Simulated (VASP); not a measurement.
# Ru: surface energy and work function by face, part 4 of 5

How do surface energy, work function and relaxation of Ru depend on the face?

VASP 6.6.1; PBEsol; plane waves and PAW (Ru).

So far. Step 4 (Relaxing the slab, 8 atoms, face Ru(0001)): The run ended after 9 ionic steps, 0.068 eV below its first step, once the forces on the free atoms met EDIFFG = -0.03. Step 5 (Potential and states of the slab, 8 atoms, face …): The vacuum level lies 5.11 eV above the Fermi level at the upper face; both faces agree, as the slab has next to no dipole.

**6. Surface relaxation, 12 atoms, face Ru(10-10)**

System of this step: Ru(10-10). The cell holds 12 atoms: 12 Ru. Cell: a = 2.687 Å, b = 4.231 Å, c = 27.410 Å, α = 90.0°, β = 90.0°, γ = 90.0°. It derives from Ru. 12 layers of hcp Ru, cut at this functional's lattice. Vacuum lies along c.

The input, INCAR:

```
SYSTEM = Ru
PREC = Normal
ENCUT = 320
EDIFF = 1E-05
NELM = 120
ISMEAR = 1
SIGMA = 0.15
LREAL = .FALSE.
ALGO = Fast
GGA = PS
NBANDS = 60
LASPH = .TRUE.
LORBIT = 11
LWAVE = .FALSE.
LCHARG = .FALSE.
KPAR = 4
IBRION = 2
NSW = 40
ISIF = 2
EDIFFG = -0.03
POTIM = 0.4
MAXMIX = 40
```

The input, POSCAR:

```
Ru
1.0
    2.6867522658      0.0000000000      0.0000000000
    0.0000000000      4.2307981876      0.0000000000
    0.0000000000      0.0000000000     27.4095771512
Ru
12
Direct
    0.0000000000      0.0000000000      0.2736269900
    0.5000000000      0.0000000000      0.3585168700
    0.5000000000      0.5000000000      0.3019236100
    0.0000000000      0.0000000000      0.4434067500
    0.0000000000      0.5000000000      0.3868134900
    0.5000000000      0.0000000000      0.5282966300
    0.5000000000      0.5000000000      0.4717033700
    0.0000000000      0.0000000000      0.6131865100
    0.0000000000      0.5000000000      0.5565932500
    0.5000000000      0.0000000000      0.6980763900
    0.5000000000      0.5000000000      0.6414831300
    0.0000000000      0.5000000000      0.7263730100
```

The input, KPOINTS:

```
Automatic mesh
0
Gamma
11 7 1
0 0 0
```

PAW data sets: Ru (PBE family, release 64).

The run is started by

```
mpirun -np 4 vasp_std
```

The program printed:

```text
[banner, memory and clock lines left out]
running    4 mpi-ranks, on    1 nodes
 distrk:  each k-point on    1 cores,    4 groups
 distr:  one band on    1 cores,    1 groups

 POSCAR found type information on POSCAR Ru
 POSCAR found :  1 types and      12 ions
 [... a notice as in an earlier step ...]

 LDA part: xc-table for (Slater+PW92), standard interpolation
 POSCAR, INCAR and KPOINTS ok, starting setup
 FFT: planning ... GRIDC
 FFT: planning ... GRID_SOFT
 FFT: planning ... GRID
 WAVECAR not read
 entering main loop
       N       E                     dE             d eps       ncg     rms          rms(c)
DAV:   1     0.460327262746E+03    0.46033E+03   -0.33778E+04  2904   0.970E+02
DAV:   2    -0.867906771044E+02   -0.54712E+03   -0.50876E+03  3184   0.256E+02
DAV:   3    -0.125276370363E+03   -0.38486E+02   -0.36433E+02  4276   0.588E+01
DAV:   4    -0.127117189533E+03   -0.18408E+01   -0.17846E+01  3856   0.125E+01
DAV:   5    -0.127201945918E+03   -0.84756E-01   -0.83852E-01  4440   0.254E+00    0.455E+01
RMM:   6    -0.139071147587E+03   -0.11869E+02   -0.71438E+01  3353   0.254E+01    0.312E+01
RMM:   7    -0.204328250037E+03   -0.65257E+02   -0.17663E+02  4386   0.382E+01    0.513E+01
RMM:   8    -0.144663833115E+03    0.59664E+02   -0.42369E+01  3221   0.167E+01    0.330E+01
RMM:   9    -0.124590785332E+03    0.20073E+02   -0.27339E+01  3157   0.154E+01    0.207E+01
RMM:  10    -0.119333307672E+03    0.52575E+01   -0.24059E+01  3306   0.126E+01    0.119E+01
RMM:  11    -0.117655867885E+03    0.16774E+01   -0.41109E+00  3089   0.674E+00    0.778E+00
RMM:  12    -0.117737388633E+03   -0.81521E-01   -0.14501E+00  3422   0.291E+00    0.635E+00
RMM:  13    -0.117720261708E+03    0.17127E-01   -0.31079E-01  3784   0.128E+00    0.569E+00
RMM:  14    -0.117734543161E+03   -0.14281E-01   -0.64751E-02  3940   0.475E-01    0.577E+00
RMM:  15    -0.117706400270E+03    0.28143E-01   -0.34632E-02  3238   0.505E-01    0.502E+00
RMM:  16    -0.117470047837E+03    0.23635E+00   -0.26749E-01  4407   0.122E+00    0.221E+00
RMM:  17    -0.117419683267E+03    0.50365E-01   -0.90211E-02  3678   0.678E-01    0.131E+00
RMM:  18    -0.117412879493E+03    0.68038E-02   -0.31377E-02  3537   0.410E-01    0.132E+00
RMM:  19    -0.117418048593E+03   -0.51691E-02   -0.25326E-02  3414   0.393E-01    0.116E+00
RMM:  20    -0.117412064758E+03    0.59838E-02   -0.65983E-03  3130   0.268E-01    0.758E-01
RMM:  21    -0.117410700113E+03    0.13646E-02   -0.28901E-03  3554   0.137E-01    0.647E-01
RMM:  22    -0.117405839391E+03    0.48607E-02   -0.65164E-03  3520   0.202E-01    0.239E-01
RMM:  23    -0.117406089382E+03   -0.24999E-03   -0.14464E-03  3362   0.111E-01    0.230E-01
RMM:  24    -0.117405658350E+03    0.43103E-03   -0.15571E-03  3256   0.112E-01    0.606E-02
RMM:  25    -0.117405754538E+03   -0.96188E-04   -0.73127E-04  3704   0.556E-02    0.550E-02
RMM:  26    -0.117405769261E+03   -0.14723E-04   -0.66158E-05  2471   0.234E-02    0.543E-02
RMM:  27    -0.117405782494E+03   -0.13233E-04   -0.29193E-05  1919   0.184E-02    0.429E-02
RMM:  28    -0.117405796919E+03   -0.14425E-04   -0.27215E-05  1900   0.138E-02    0.246E-02
RMM:  29    -0.117405838029E+03   -0.41110E-04   -0.45307E-05  2158   0.176E-02    0.173E-02
RMM:  30    -0.117405850228E+03   -0.12199E-04   -0.39322E-06  1658   0.735E-03    0.109E-02
RMM:  31    -0.117405869536E+03   -0.19308E-04   -0.11281E-06  1440   0.445E-03    0.372E-03
RMM:  32    -0.117405880794E+03   -0.11258E-04   -0.73532E-07  1254   0.388E-03    0.295E-03
RMM:  33    -0.117405887871E+03   -0.70777E-05   -0.74665E-08   851   0.287E-03
   1 F= -.11740589E+03 E0= -.11740385E+03  d E =-.117406E+03
 curvature:   0.00 expect dE= 0.000E+00 dE for cont linesearch  0.000E+00
 trial: gam= 0.00000 g(F)=  0.109E+00 g(S)=  0.000E+00 ort = 0.000E+00 (trialstep = 0.100E+01)
 search vector abs. value=  0.109E+00
 bond charge predicted
       N       E                     dE             d eps       ncg     rms          rms(c)
DAV:   1    -0.117478209923E+03   -0.72329E-01   -0.14147E+01  2936   0.116E+01    0.915E-01
RMM:   2    -0.117520920680E+03   -0.42711E-01   -0.31628E-01  2913   0.224E+00    0.211E+00
RMM:   3    -0.117494744340E+03    0.26176E-01   -0.92371E-02  2919   0.136E+00    0.724E-01
RMM:   4    -0.117492214958E+03    0.25294E-02   -0.37808E-02  3083   0.585E-01    0.470E-01
RMM:   5    -0.117489961571E+03    0.22534E-02   -0.81394E-03  2975   0.355E-01    0.176E-01
RMM:   6    -0.117489999739E+03   -0.38168E-04   -0.34006E-03  3597   0.139E-01    0.926E-02
RMM:   7    -0.117490115620E+03   -0.11588E-03   -0.56825E-04  3676   0.604E-02    0.859E-02
RMM:   8    -0.117490073215E+03    0.42405E-04   -0.21800E-04  3279   0.374E-02    0.363E-02
RMM:   9    -0.117490069428E+03    0.37867E-05   -0.71774E-05  2511   0.213E-02
   2 F= -.11749007E+03 E0= -.11748689E+03  d E =-.841816E-01
[... from here on, the cycles between the ionic steps are left out ...]
   3 F= -.11751801E+03 E0= -.11751341E+03  d E =-.112119E+00
   4 F= -.11751803E+03 E0= -.11751339E+03  d E =-.112143E+00
   5 F= -.11752264E+03 E0= -.11751779E+03  d E =-.460427E-02
   6 F= -.11752346E+03 E0= -.11751846E+03  d E =-.542601E-02
   7 F= -.11752349E+03 E0= -.11751846E+03  d E =-.545900E-02
   8 F= -.11752485E+03 E0= -.11751988E+03  d E =-.135651E-02
   9 F= -.11752591E+03 E0= -.11752099E+03  d E =-.241808E-02
  10 F= -.11752715E+03 E0= -.11752235E+03  d E =-.366445E-02
  11 F= -.11752626E+03 E0= -.11752164E+03  d E =-.277368E-02
  12 F= -.11752737E+03 E0= -.11752261E+03  d E =-.387531E-02
 curvature:  -0.62 expect dE=-0.418E-03 dE for cont linesearch -0.630E-06
 trial: gam= 0.60874 g(F)=  0.677E-03 g(S)=  0.000E+00 ort = 0.369E-04 (trialstep = 0.239E+01)
 search vector abs. value=  0.122E-02
 bond charge predicted
       N       E                     dE             d eps       ncg     rms          rms(c)
DAV:   1    -0.117527616020E+03   -0.25697E-03   -0.86713E-01  2880   0.294E+00    0.172E-01
RMM:   2    -0.117527910041E+03   -0.29402E-03   -0.81556E-03  2904   0.457E-01    0.668E-02
RMM:   3    -0.117527955451E+03   -0.45409E-04   -0.23907E-03  3121   0.211E-01    0.833E-02
RMM:   4    -0.117528036020E+03   -0.80569E-04   -0.48496E-04  3067   0.911E-02    0.625E-02
RMM:   5    -0.117528102429E+03   -0.66410E-04   -0.18584E-04  3116   0.477E-02    0.454E-02
RMM:   6    -0.117528108467E+03   -0.60380E-05   -0.49939E-05  2131   0.220E-02
  13 F= -.11752811E+03 E0= -.11752334E+03  d E =-.743234E-03
 trial-energy change:   -0.000743  1 .order   -0.000713   -0.001675    0.000248
 step:   2.0837(harm=  2.0837)  dis= 0.00663  next Energy=  -117.528094 (dE=-0.729E-03)
 reached required accuracy - stopping structural energy minimisation
```

Elapsed: 2.9 min, on 4 MPI ranks of AMD EPYC 9R45, shared host; peak memory 1 GiB; 11 min of CPU time.

Parts of OUTCAR (step 6):

```text
   k-points           NKPTS =     24   k-points in BZ     NKDIM =     24   number of bands    NBANDS=     60

   ENCUT  =  320.0 eV  23.52 Ry    4.85 a.u.   3.92  6.17 39.98*2*pi/ulx,y,z

   NELECT =      96.0000    total number of electrons

 E-fermi :   4.2212

 k-point     1 :       0.0000    0.0000    0.0000
  band No.  band energies     occupation
    ...
     48       3.1873      2.00000
     49       3.2687      2.00000
     50       3.3975      2.00000
     51       3.5971      2.00000
     52       4.1360      1.80987
     53       4.4506     -0.05265
     54       4.4845     -0.03236
     55       4.4909     -0.02899
     56       5.1180     -0.00000
     57       5.2248     -0.00000
    ...

  Total       -5.8569071     -2.8989682     -0.4430326      0.0000000      0.0000000      0.0000000
  in kB      -30.1180361    -14.9073950     -2.2782113      0.0000000      0.0000000      0.0000000
  external PRESSURE =     -15.7678808 kB  Pullay stress =       0.0000000 kB

 POSITION                                       TOTAL-FORCE (eV/Angst)
 -----------------------------------------------------------------------------------
      0.00000      0.00000      7.60815         0.000000      0.000000     -0.000551
      1.34338      0.00000      9.81280         0.000000      0.000000      0.002384
      1.34338      2.11540      8.28778         0.000000      0.000000      0.002093
      0.00000      0.00000     12.15915         0.000000      0.000000      0.021788
      0.00000      2.11540     10.59655         0.000000      0.000000     -0.003612
      1.34338      0.00000     14.47400         0.000000      0.000000      0.018591
      1.34338      2.11540     12.93557         0.000000      0.000000     -0.018591
      0.00000      0.00000     16.81303         0.000000      0.000000      0.003612
      0.00000      2.11540     15.25042         0.000000      0.000000     -0.021788
      1.34338      0.00000     19.12179         0.000000      0.000000     -0.002093
      1.34338      2.11540     17.59678         0.000000      0.000000     -0.002384
      0.00000      2.11540     19.80143         0.000000      0.000000      0.000551
 -----------------------------------------------------------------------------------
    total drift:                                0.000000     -0.000000     -0.000000

  FREE ENERGIE OF THE ION-ELECTRON SYSTEM (eV)
  ---------------------------------------------------
  free  energy   TOTEN  =      -117.5281084672 eV

  energy  without entropy=     -117.5138120145  energy(sigma->0) =     -117.52334298

[... 1 part as in an earlier step ...]

[... 15 further parts left out ...]
```

CONTCAR:

```
Ru
   1.00000000000000
     2.6867522658000000    0.0000000000000000    0.0000000000000000
     0.0000000000000000    4.2307981875999996    0.0000000000000000
     0.0000000000000000    0.0000000000000000   27.4095771512000006
  Ru
    12
Direct
     0.0000000000000000    0.0000000000000000    0.2775725565284066
     0.5000000000000000    0.0000000000000000    0.3580062723867584
     0.5000000000000000    0.5000000000000000    0.3023681707312106
     0.0000000000000000    0.0000000000000000    0.4436096307264588
     0.0000000000000000    0.5000000000000000    0.3866001492490304
     0.5000000000000000    0.0000000000000000    0.5280636997332904
     0.5000000000000000    0.5000000000000000    0.4719363002667097
     0.0000000000000000    0.0000000000000000    0.6133998507509695
     0.0000000000000000    0.5000000000000000    0.5563903692735412
     0.5000000000000000    0.0000000000000000    0.6976318292687894
     0.5000000000000000    0.5000000000000000    0.6419937276132415
     0.0000000000000000    0.5000000000000000    0.7224274434715933
```

The run keeps the 8 symmetry operations of its start, so it cannot find a distortion of lower symmetry.

The steps of the relaxation:

```
step  energy less that of the first step (eV)  largest force (eV/Å)
   1                                   0.0000                0.9870
   2                                  -0.0842                0.5736
   3                                  -0.1121                0.1825
   4                                  -0.1121                0.2063
   5                                  -0.1167                0.0987
   6                                  -0.1176                0.0745
   7                                  -0.1176                0.0898
   8                                  -0.1190                0.0641
   9                                  -0.1200                0.0505
  10                                  -0.1213                0.0502
  11                                  -0.1204                0.1264
  12                                  -0.1215                0.0681
  13                                  -0.1222                0.0218
```

The atoms that moved most (Å):

```
atom     dx     dy      dz  length
 Ru1  0.000  0.000   0.108   0.108
Ru12  0.000  0.000  -0.108   0.108
Ru11  0.000  0.000   0.014   0.014
 Ru2  0.000  0.000  -0.014   0.014
Ru10  0.000  0.000  -0.012   0.012
 Ru3  0.000  0.000   0.012   0.012
 Ru6  0.000  0.000  -0.006   0.006
 Ru7  0.000  0.000   0.006   0.006
```

The relaxed structure:

```xyz
12
Lattice="2.6868 0.0000 0.0000 0.0000 4.2308 0.0000 0.0000 0.0000 27.4096" Properties=species:S:1:pos:R:3
Ru    0.0000    0.0000    7.6081
Ru    1.3434    0.0000    9.8128
Ru    1.3434    2.1154    8.2878
Ru    0.0000    0.0000   12.1592
Ru    0.0000    2.1154   10.5965
Ru    1.3434    0.0000   14.4740
Ru    1.3434    2.1154   12.9356
Ru    0.0000    0.0000   16.8130
Ru    0.0000    2.1154   15.2504
Ru    1.3434    0.0000   19.1218
Ru    1.3434    2.1154   17.5968
Ru    0.0000    2.1154   19.8014
```

Numbers from this step:

```yaml
electronic_cycles: 103
electrons: 96
free_energy_toten: -117.5281 eV
energy_at_zero_smearing: -117.5233 eV
fermi_energy: 4.221 eV
```

The run ended after 13 ionic steps, 0.122 eV below its first step, once the forces on the free atoms met EDIFFG = -0.03.

**A check: too few bands**

The run discussed here is from an earlier part, so its input isn't shown above.

The log of the work-function run of Ru at PBEsol with 8 atoms has this warning:

```text
 -----------------------------------------------------------------------------
|                                                                             |
|               ----> ADVICE to this user running VASP <----                  |
|                                                                             |
|     Your highest band is occupied at some k-points! Unless you are          |
|     performing a calculation for an insulator or semiconductor, without     |
|     unoccupied bands, you have included TOO FEW BANDS!! Please increase     |
|     the parameter NBANDS in file INCAR to ensure that the highest band      |
|     is unoccupied at all k-points. It is always recommended to include      |
|     a few unoccupied bands to accelerate the convergence of                 |
|     molecular-dynamics runs (even for insulators or semiconductors),        |
|     since the presence of unoccupied bands improves wavefunction            |
|     prediction and helps to suppress 'band-crossings'.                      |
|                                                                             |
 -----------------------------------------------------------------------------
```

With 40 bands, the top one holds electrons at some k points. With no empty band above it, the run can't tell whether further states should hold some too. If they should, the Fermi level and all that follows from it are off.

The log of the same run has this warning:

```text
 -----------------------------------------------------------------------------
|                                                                             |
|           W    W    AA    RRRRR   N    N  II  N    N   GGGG   !!!           |
|           W    W   A  A   R    R  NN   N  II  NN   N  G    G  !!!           |
|           W    W  A    A  R    R  N N  N  II  N N  N  G       !!!           |
|           W WW W  AAAAAA  RRRRR   N  N N  II  N  N N  G  GGG   !            |
|           WW  WW  A    A  R   R   N   NN  II  N   NN  G    G                |
|           W    W  A    A  R    R  N    N  II  N    N   GGGG   !!!           |
|                                                                             |
|     Did not find any points to average over, which means that no vacuum     |
|     field-free region was found. Please increase the size of  your cell     |
|     in the dimension of the dipole correction to obtain accurate            |
|     workfunction values.                                                    |
|                                                                             |
 -----------------------------------------------------------------------------
```

Levels are measured from the potential in the vacuum, so it has to be flat there. Widening the vacuum shows whether it was wide enough.

The rerun has more bands and has 16 Å more vacuum, with the slab unchanged. Changes to INCAR:

```diff
-NBANDS = 40
+NBANDS = 64
```

The runs of the test:

| run | bands | cell height (Å) | work function, upper face (eV) | wall time |
| --- | --- | --- | --- | --- |
| first run | 40 | 29.8 | 5.109 | 27 s |
| the same again | 40 | 29.8 | 5.109 | 40 s |
| test | 56 | 37.8 | 5.111 | 55 s |
| rerun | 64 | 45.8 | 5.112 | 76 s |

The last two rows agree within 0.001 eV, so these results are converged in these settings to about that. The warning on the bands is gone from the rerun's log. The rerun's log still has the warning on the vacuum. The first run was on 4 MPI ranks of AMD EPYC 9R45 (Zen 5), shared host. The new runs used another build of VASP 6.6.1, on 4 MPI ranks of AMD EPYC (Zen 4) in a virtual machine, shared host.

The work function at the upper face goes from 5.109 to 5.112 eV (+0.1 %). The other numbers above are still those of the first settings.

(Part 4 of 5 ends here.)

[Lines on the potential files, build, host, timing and source positions are cut from VASP's logs without a mark.]

[Logs are printed without paths, hosts, clocks, repeated set-up lines and the standing remarks that a program may print on its own settings, such as how far it seeks lower states.]

[Hosts, paths, dates, database ids (printed as entryN), source tags and the programs' standing remarks are cut or masked in the printed files.]

[Runs that stopped without an error message from VASP are left out.]

[In band tables of VASP the shares of atoms and orbitals are scaled to a sum of 1 inside the atoms' spheres.]
